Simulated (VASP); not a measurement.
# Si4Ge (P6_3/mmc) in VASP: a series of runs

Runs on Si4Ge. Level: PBE. Tasks: relaxation of cell and atoms, single point.

Program: VASP 6.6.1. These are calculated values, not measurements. Logs are shortened: lines on timing, memory, paths and dates and some standing lists are left out, and cuts for length are marked.

## (1) The cell of the first run

It takes space group P6_3/mmc (No. 194, hexagonal). The conventional cell has a = 2.860 Å, b = 2.860 Å, c = 22.606 Å, α = 90.00°, β = 90.00°, γ = 120.00°. Si (site symmetry 3m) has 12 Si at 2.80 to 2.86 Å within 3.7 Å. Si (site symmetry 3m) has 3 Ge at 2.80 Å and 9 Si at 2.80 to 2.86 Å within 3.7 Å. Within 3.7 Å of Ge (site symmetry -6m2) lie 6 Si at 2.80 Å and 6 Ge at 2.86 Å.

## (2) Relaxation of cell and atoms, PBE

INCAR

```
SYSTEM = Si4Ge
  PREC = Accurate
  ENCUT = 600
  EDIFF = 1E-6
  ISMEAR = 0
  SIGMA = 0.1
  LREAL = .False.
  LASPH = .True.
  NELM = 80
  ALGO = Normal
  ISIF = 3
  LWAVE = .False.
  LCHARG = .False.
  GGA = PE
  IBRION = 2
  NSW = 90
  EDIFFG = -0.04
```

KPOINTS

```
Automatic mesh
0
Gamma
  6 6 1
  0 0 0
```

POSCAR

```
Si4Ge
1.0
    2.8600246100      0.0000000000      0.0000000000
   -1.4300123100      2.4768539700      0.0000000000
    0.0000000000      0.0000000000     22.6058841100
Si Ge
8 2
Direct
    0.3333333300      0.6666666700      0.9500000000
    0.3333333300      0.6666666700      0.1500000000
    0.3333333300      0.6666666700      0.3500000000
    0.3333333300      0.6666666700      0.5500000000
    0.6666666700      0.3333333300      0.0500000000
    0.6666666700      0.3333333300      0.4500000000
    0.6666666700      0.3333333300      0.6500000000
    0.6666666700      0.3333333300      0.8500000000
    0.3333333300      0.6666666700      0.7500000000
    0.6666666700      0.3333333300      0.2500000000
```

Potentials or basis: VASP PAW PBE potentials, release 64 (Si, Ge_d).

Launch:

```bash
cat potpaw_PBE.64/Si/POTCAR potpaw_PBE.64/Ge_d/POTCAR > POTCAR
mpirun -np 1 vasp_std > vasp.out
```

OUTCAR:

```text
SYSTEM = Si4Ge
   PREC = Accurate
   ENCUT = 600
   EDIFF = 1E-6
   ISMEAR = 0
   LREAL = .False.
   LASPH = .True.
   NELM = 80
   ISIF = 3
   GGA = PE
   IBRION = 2
   NSW = 90
   EDIFFG = -0.04

 ion  position               nearest neighbor table
   1  0.333  0.667  0.950-   5 2.80   8 2.80   5 2.80   8 2.80   5 2.80   8 2.80
   2  0.333  0.667  0.150-   5 2.80  10 2.80   5 2.80  10 2.80   5 2.80  10 2.80
   3  0.333  0.667  0.350-   6 2.80  10 2.80   6 2.80  10 2.80   6 2.80  10 2.80
   4  0.333  0.667  0.550-   6 2.80   7 2.80   6 2.80   7 2.80   6 2.80   7 2.80
   5  0.667  0.333  0.050-   1 2.80   2 2.80   1 2.80   2 2.80   1 2.80   2 2.80
   6  0.667  0.333  0.450-   4 2.80   3 2.80   4 2.80   3 2.80   4 2.80   3 2.80
   7  0.667  0.333  0.650-   4 2.80   9 2.80   4 2.80   9 2.80   4 2.80   9 2.80
   8  0.667  0.333  0.850-   1 2.80   9 2.80   1 2.80   9 2.80   1 2.80   9 2.80
   9  0.333  0.667  0.750-   7 2.80   8 2.80   7 2.80   8 2.80   7 2.80   8 2.80
  10  0.667  0.333  0.250-   2 2.80   3 2.80   2 2.80   3 2.80   2 2.80   3 2.80

  LATTYP: Found a hexagonal cell.
 ALAT       =     2.8600246100
 C/A-ratio  =     7.9040872694

  Lattice vectors:

 A1 = (   2.8600246100,   0.0000000000,   0.0000000000)
 A2 = (  -1.4300123100,   2.4768539700,   0.0000000000)
 A3 = (   0.0000000000,   0.0000000000,  22.6058841100)

Analysis of symmetry for initial positions (statically):
=====================================================================
 Subroutine PRICEL returns:
 Original cell was already a primitive cell.

 Routine SETGRP: Setting up the symmetry group for a
 hexagonal supercell.

 Subroutine GETGRP returns: Found 24 space group operations
 (whereof 12 operations were pure point group operations)
 out of a pool of 24 trial point group operations.

The static configuration has the point symmetry D_3d.
 The point group associated with its full space group is D_6h.

Analysis of symmetry for dynamics (positions and initial velocities):
=====================================================================
 Subroutine PRICEL returns:
 Original cell was already a primitive cell.

 Routine SETGRP: Setting up the symmetry group for a
 hexagonal supercell.

 Subroutine GETGRP returns: Found 24 space group operations
 (whereof 12 operations were pure point group operations)
 out of a pool of 24 trial point group operations.

The dynamic configuration has the point symmetry D_3d.
 The point group associated with its full space group is D_6h.

 Subroutine INISYM returns: Found 24 space group operations
 (whereof 12 operations are pure point group operations),
 and found     1 'primitive' translations

----------------------------------------------------------------------------------------

[... 99 lines left out ...]
   TEBEG  =    0.0;   TEEND  =   0.0 temperature during run
   PSTRESS=    0.0 pullay stress
   NELECT =      60.0000    total number of electrons
   NUPDOWN=      -1.0000    fix difference up-down
   EMIN   =  10.00;   EMAX   =-10.00  energy-range for DOS
   EFERMI =   0.00;   METHOD = LEGACY
   ISMEAR =     0;   SIGMA  =   0.10  broadening in eV -4-tet -1-fermi 0-gaus
   EFERMI_NEDOS =   21; number of points for ismear=-14 and -15
   IALGO  =     38    algorithm
   IMIX   =      4    mixing-type and parameters
     AMIX     =   0.40;   BMIX     =  1.00
     AMIX_MAG =   1.60;   BMIX_MAG =  1.00
  volume/ion in A,a.u.               =      16.01       108.07
  Fermi-wavevector in a.u.,A,eV,Ry     =   1.180216  2.230284 18.951676  1.392909
  Thomas-Fermi vector in A             =   2.316512
   LORBIT       =      0    0 simple, 1 ext, 2 COOP (PROOUT), +10 PAW based schemes
   GGA     = PE    functional components
   LHFCALC =     F    Hartree Fock is set to
   AEXX    =    0.0000 exact exchange contribution
   IVDW    =     0    specifies the selected vdW correction
   LEPSILON=     F    determine dielectric tensor
   LRPA    =     F    only Hartree local field effects (RPA)
 conjugate gradient relaxation of ions
 non-spin polarized calculation
 Gauss-broadening in eV      SIGMA  =   0.10
  energy-cutoff  :      600.00
  volume of cell :      160.14
 maximum number of plane-waves:      5360
 NGX is ok and might be reduce to    24
   NGX = 11   NGY = 11   NGZ = 91

--------------------------------------- Ionic step        1  -------------------------------------------

 number of electron      60.0000004 magnetization

 Free energy of the ion-electron system (eV)
  ---------------------------------------------------
  ext. energy  EPLUGINS =         0.00000000
  ---------------------------------------------------
  free energy    TOTEN  =       -46.78564427 eV

  energy without entropy =      -46.76774402  energy(sigma->0) =      -46.77669415

------------------------ aborting loop because EDIFF is reached ----------------------------------------

  FORCE on cell =-STRESS in cart. coord.  units (eV):
  Direction    XX          YY          ZZ          XY          YZ          ZX
  --------------------------------------------------------------------------------------
  -------------------------------------------------------------------------------------
  Total        2.6989688      2.6989688    -12.3636550     -0.0000000     -0.0000000     -0.0000000
  in kB       27.0032963     27.0032964   -123.6988870     -0.0000001     -0.0000000     -0.0000000
  external PRESSURE =     -23.2307648 kB  Pullay stress =       0.0000000 kB
[... 113 lines left out ...]
  FREE ENERGIE OF THE ION-ELECTRON SYSTEM (eV)
  ---------------------------------------------------
  free  energy   TOTEN  =       -47.0561867424 eV

  energy  without entropy=      -47.0427048798  energy(sigma->0) =      -47.04944581

[... ionic steps 4 to 23 ...]

--------------------------------------- Ionic step       24  -------------------------------------------

 number of electron      59.9999980 magnetization

------------------------ aborting loop because EDIFF is reached ----------------------------------------
[... 83 lines left out ...]
--------------------------------------- Ionic step       26  -------------------------------------------

 number of electron      59.9999981 magnetization

 Free energy of the ion-electron system (eV)
  ---------------------------------------------------
  ext. energy  EPLUGINS =         0.00000000
  ---------------------------------------------------
  free energy    TOTEN  =       -47.35885077 eV

  energy without entropy =      -47.33185698  energy(sigma->0) =      -47.34535388

 E-fermi :   8.7859     XC(G=0): -11.0396

 val. band max:        8.7494293247   @ k =   0.3333   0.1667   0.0000
 cond. band min:       8.8642045498   @ k =   0.3333   0.1667   0.0000
 fundamental gap:      0.1147752251
 Fermi energy:         8.7858682231

 k-point     1 :       0.0000    0.0000    0.0000
  band No.  band energies     occupation
      1     -16.3112      2.00000
      2     -16.3112      2.00000
      3     -16.3112      2.00000
      4     -16.3112      2.00000
      5     -16.3100      2.00000
      6     -16.3100      2.00000
[... 299 lines left out ...]
  FREE ENERGIE OF THE ION-ELECTRON SYSTEM (eV)
  ---------------------------------------------------
  free  energy   TOTEN  =       -47.3588507657 eV

  energy  without entropy=      -47.3318569844  energy(sigma->0) =      -47.34535388

 reached required accuracy - stopping structural energy minimisation
```

CONTCAR:

```text
Si4Ge
   1.00000000000000
     2.9100223038324295   -0.0000000000929810   -0.0000000000000000
    -1.4550111570841433    2.5201532431498714    0.0000000000000000
    -0.0000000000000000   -0.0000000000000000   21.7370903302346221
  Si              Ge
     8     2
Direct
     0.3333333300000021    0.6666666699999979    0.9536371681091370
     0.3333333300000021    0.6666666699999979    0.1342832331601452
     0.3333333300000021    0.6666666699999979    0.3657167668398547
     0.3333333300000021    0.6666666699999979    0.5463628318908630
     0.6666666699999979    0.3333333300000021    0.0463628318908631
     0.6666666699999979    0.3333333300000021    0.4536371681091371
     0.6666666699999979    0.3333333300000021    0.6342832331601453
     0.6666666699999979    0.3333333300000021    0.8657167668398547
     0.3333333300000021    0.6666666699999979    0.7500000000000000
     0.6666666699999979    0.3333333300000021    0.2500000000000000

  0.00000000E+00  0.00000000E+00  0.00000000E+00
  0.00000000E+00  0.00000000E+00  0.00000000E+00
  0.00000000E+00  0.00000000E+00  0.00000000E+00
  0.00000000E+00  0.00000000E+00  0.00000000E+00
  0.00000000E+00  0.00000000E+00  0.00000000E+00
  0.00000000E+00  0.00000000E+00  0.00000000E+00
  0.00000000E+00  0.00000000E+00  0.00000000E+00
  0.00000000E+00  0.00000000E+00  0.00000000E+00
  0.00000000E+00  0.00000000E+00  0.00000000E+00
  0.00000000E+00  0.00000000E+00  0.00000000E+00
```

Wall time 13 min (1 thread of AMD EPYC 7R13 (Zen 3), shared host); peak memory 0.32 GiB.

What came out:

| Quantity | Value |
| --- | --- |
| Free energy | -47.3589 eV |
| Relaxed volume | 15.94 Å³/atom |
| Relaxed cell | a = 2.910 Å, b = 2.910 Å, c = 21.737 Å, α = 90.00°, β = 90.00°, γ = 120.00° |
| Space group after relaxing (to 0.1 Å) | P6_3/mmc (No. 194) |
| Energy gained by relaxing | 57.3 meV/atom |
| Ionic steps | 26 |
| Pressure after relaxing | 0.2 GPa |
| Largest force after relaxing | 0.028 eV/Å |

Forces on the atoms (eV/Å):
```
Si   0.000  0.000  0.028
Si   0.000  0.000  0.021
Si   0.000  0.000 -0.021
Si   0.000  0.000 -0.028
Si   0.000  0.000 -0.028
Si   0.000  0.000  0.028
Si   0.000  0.000  0.021
Si   0.000  0.000 -0.021
Ge   0.000  0.000  0.000
Ge   0.000  0.000  0.000
```

The path:
| step | energy change (eV) | largest force (eV/Å) | pressure (GPa) | volume (Å³) |
| --- | --- | --- | --- | --- |
| 1 | 0.0000 | 0.5574 | -2.32 | 160.14 |
| 2 | -0.1579 | 0.6009 | 1.26 | 154.53 |
| 3 | -0.2705 | 0.6167 | -0.59 | 156.87 |
| 4 | -0.3399 | 0.4746 | 0.34 | 155.09 |
| 5 | -0.3849 | 0.2074 | 2.14 | 152.28 |
| 6 | -0.4298 | 0.1708 | 0.62 | 154.77 |
| 7 | -0.4330 | 0.1504 | 0.08 | 155.67 |
| 8 | -0.4499 | 0.0883 | -0.57 | 157.17 |
| 9 | -0.4501 | 0.0885 | -0.74 | 157.36 |
| 10 | -0.4569 | 0.0695 | -0.22 | 156.51 |
| 11 | -0.4593 | 0.0552 | 0.35 | 155.57 |
| 12 | -0.4633 | 0.0593 | 0.41 | 155.55 |
| 13 | -0.4634 | 0.0587 | 0.41 | 155.55 |
| 14 | -0.4663 | 0.0716 | 0.04 | 156.34 |
| 15 | -0.4676 | 0.0917 | -0.50 | 157.46 |
| 16 | -0.4696 | 0.0958 | -0.53 | 157.62 |
| 17 | -0.4742 | 0.1060 | -0.54 | 158.09 |
| 18 | -0.4904 | 0.2114 | -0.63 | 159.04 |
| 19 | -0.5643 | 0.1283 | -0.69 | 160.94 |
| 20 | -0.5607 | 0.1992 | -0.59 | 161.50 |
| 21 | -0.5649 | 0.1471 | -0.70 | 161.09 |
| 22 | -0.5532 | 0.2553 | 0.47 | 159.87 |
| 23 | -0.5671 | 0.1606 | -0.34 | 160.74 |
| 24 | -0.5727 | 0.0727 | -0.07 | 159.85 |
| 25 | -0.5727 | 0.0079 | 0.27 | 159.09 |
| 26 | -0.5732 | 0.0278 | 0.22 | 159.41 |

Final structure:
```yaml
crystal:
  lattice:
    - [2.91002, 0.00000, 0.00000]
    - [-1.45501, 2.52015, 0.00000]
    - [0.00000, 0.00000, 21.73709]
  atoms:
    - { symbol: Si, position: [0.33333, 0.66667, 0.95364] }
    - { symbol: Si, position: [0.33333, 0.66667, 0.13428] }
    - { symbol: Si, position: [0.33333, 0.66667, 0.36572] }
    - { symbol: Si, position: [0.33333, 0.66667, 0.54636] }
    - { symbol: Si, position: [0.66667, 0.33333, 0.04636] }
    - { symbol: Si, position: [0.66667, 0.33333, 0.45364] }
    - { symbol: Si, position: [0.66667, 0.33333, 0.63428] }
    - { symbol: Si, position: [0.66667, 0.33333, 0.86572] }
    - { symbol: Ge, position: [0.33333, 0.66667, 0.75000] }
    - { symbol: Ge, position: [0.66667, 0.33333, 0.25000] }
```

Caveat: the k points lie up to 0.42 Å⁻¹ apart in the final cell; the highest band isn't always empty, so the run may have too few bands.

## (3) Single point, PBE

This run uses another cell than the first one, of 15.55 Å³/atom.

INCAR

```
SYSTEM = Si4Ge
PREC = Accurate
ENCUT = 520
EDIFF = 1E-6
ISMEAR = 0
SIGMA = 0.1
LREAL = .False.
LASPH = .True.
NELM = 60
ALGO = Normal
ISIF = 2
LWAVE = .False.
LCHARG = .True.
GGA = PE
LELF = .True.
LVHAR = .True.
NBANDS = 41
```

KPOINTS

```
Automatic mesh
0
Gamma
  18 18 2
  0 0 0
```

POSCAR

```
Si4Ge
1.0
    2.7818678204      0.0000000000      0.0000000000
   -1.3909339102      2.4091682025      0.0000000000
    0.0000000000      0.0000000000     23.1964934454
Si Ge
8 2
Direct
    0.3333333333      0.6666666667      0.9524296983
    0.3333333333      0.6666666667      0.1412049515
    0.3333333333      0.6666666667      0.3587950485
    0.3333333333      0.6666666667      0.5475703017
    0.6666666667      0.3333333333      0.0475703017
    0.6666666667      0.3333333333      0.4524296983
    0.6666666667      0.3333333333      0.6412049515
    0.6666666667      0.3333333333      0.8587950485
    0.3333333333      0.6666666667      0.7500000000
    0.6666666667      0.3333333333      0.2500000000
```

Potentials or basis: VASP PAW PBE potentials, release 64 (Si, Ge_d).

Launch:

```bash
cat potpaw_PBE.64/Si/POTCAR potpaw_PBE.64/Ge_d/POTCAR > POTCAR
mpirun -np 1 vasp_std > vasp.out
```

Run time: 11 min. Hardware: 1 thread of AMD EPYC 7R13 (Zen 3), shared host; peak memory 0.52 GiB.

Results (log left out):

```
Free energy            : -47.3392 eV
Pressure               : 0.0 GPa
Largest force          : 0.005 eV/Å
Band gap on the k mesh : zero (bands 30 and 31 overlap by 10.33 eV)
```

Forces in eV/Å, atoms in the order of the input:
```
Si   0.000  0.000 -0.001
Si   0.000  0.000 -0.005
Si   0.000  0.000  0.005
Si   0.000  0.000  0.001
Si   0.000  0.000  0.001
Si   0.000  0.000 -0.001
Si   0.000  0.000 -0.005
Si   0.000  0.000  0.005
Ge   0.000  0.000  0.000
Ge   0.000  0.000  0.000
```

Levels at points of the mesh, in eV from the Fermi level:
| k point | band 27 | band 28 | band 29 | band 30 | band 31 | band 32 | band 33 | band 34 |
| --- | --- | --- | --- | --- | --- | --- | --- | --- |
| (0.00, 0.00, 0.00) | 3.22 | 6.51 | 7.47 | 7.72 | 7.72 | 7.75 | 7.75 | 8.41 |
| (0.50, 0.00, 0.00) | -3.37 | -2.73 | -1.67 | -1.65 | -1.27 | 0.48 | 0.90 | 1.73 |
| (0.00, 0.00, 0.50) | 4.92 | 4.92 | 7.73 | 7.73 | 7.73 | 7.73 | 8.47 | 8.47 |
| (0.50, 0.00, 0.50) | -2.65 | -2.65 | -2.14 | -2.14 | -0.17 | -0.17 | 1.12 | 1.12 |

Checking the settings:

The output of one of the VASP runs behind these results (Si4Ge, PBE, 6×6×1 mesh) holds a warning:

```
Your highest band is occupied at some k-points! Unless you are
performing a calculation for an insulator or semiconductor, without
unoccupied bands, you have included TOO FEW BANDS!! Please increase
the parameter NBANDS in file INCAR to ensure that the highest band
is unoccupied at all k-points. It is always recommended to include
a few unoccupied bands to accelerate the convergence of
molecular-dynamics runs (even for insulators or semiconductors),
since the presence of unoccupied bands improves wavefunction
prediction and helps to suppress 'band-crossings'.
```

With 36 bands the highest one wasn't always empty. A run without an empty band can't tell whether further states should be occupied, and if they should, its results are off.

So the calculation was run again with this line in the INCAR, all else as before:

```
NBANDS = 51
```

The warning no longer appears.

|  | first run | second run |
| --- | --- | --- |
| energy per atom, σ → 0 (eV) | -4.7345 | -4.7231 |
| relaxed volume per atom (Å³) | 15.94 | 15.57 |
| relaxed length of the first cell vector (Å) | 2.910 | 2.864 |
| relaxed length of the third cell vector (Å) | 21.737 | 21.921 |

With the change the energy per atom rises by 0.0114 eV and the relaxed volume per atom shrinks by 0.37 Å³ (2.3 %). A relaxation stops anywhere within its force threshold, so in a soft cell part of that change may come from there. The second run ends at a higher free energy than the first, so it may have settled in another state. The second run ends far from its input cell, whose plane waves it kept, so it should be relaxed again from there. The other settings and the input cell are as before, and weren't tested.

Both runs used VASP 6.6.1, the later one in a build with local bug fixes that don't change this comparison. The second took 9.4 min on one core of an Intel Xeon 6975P-C, on a shared host.
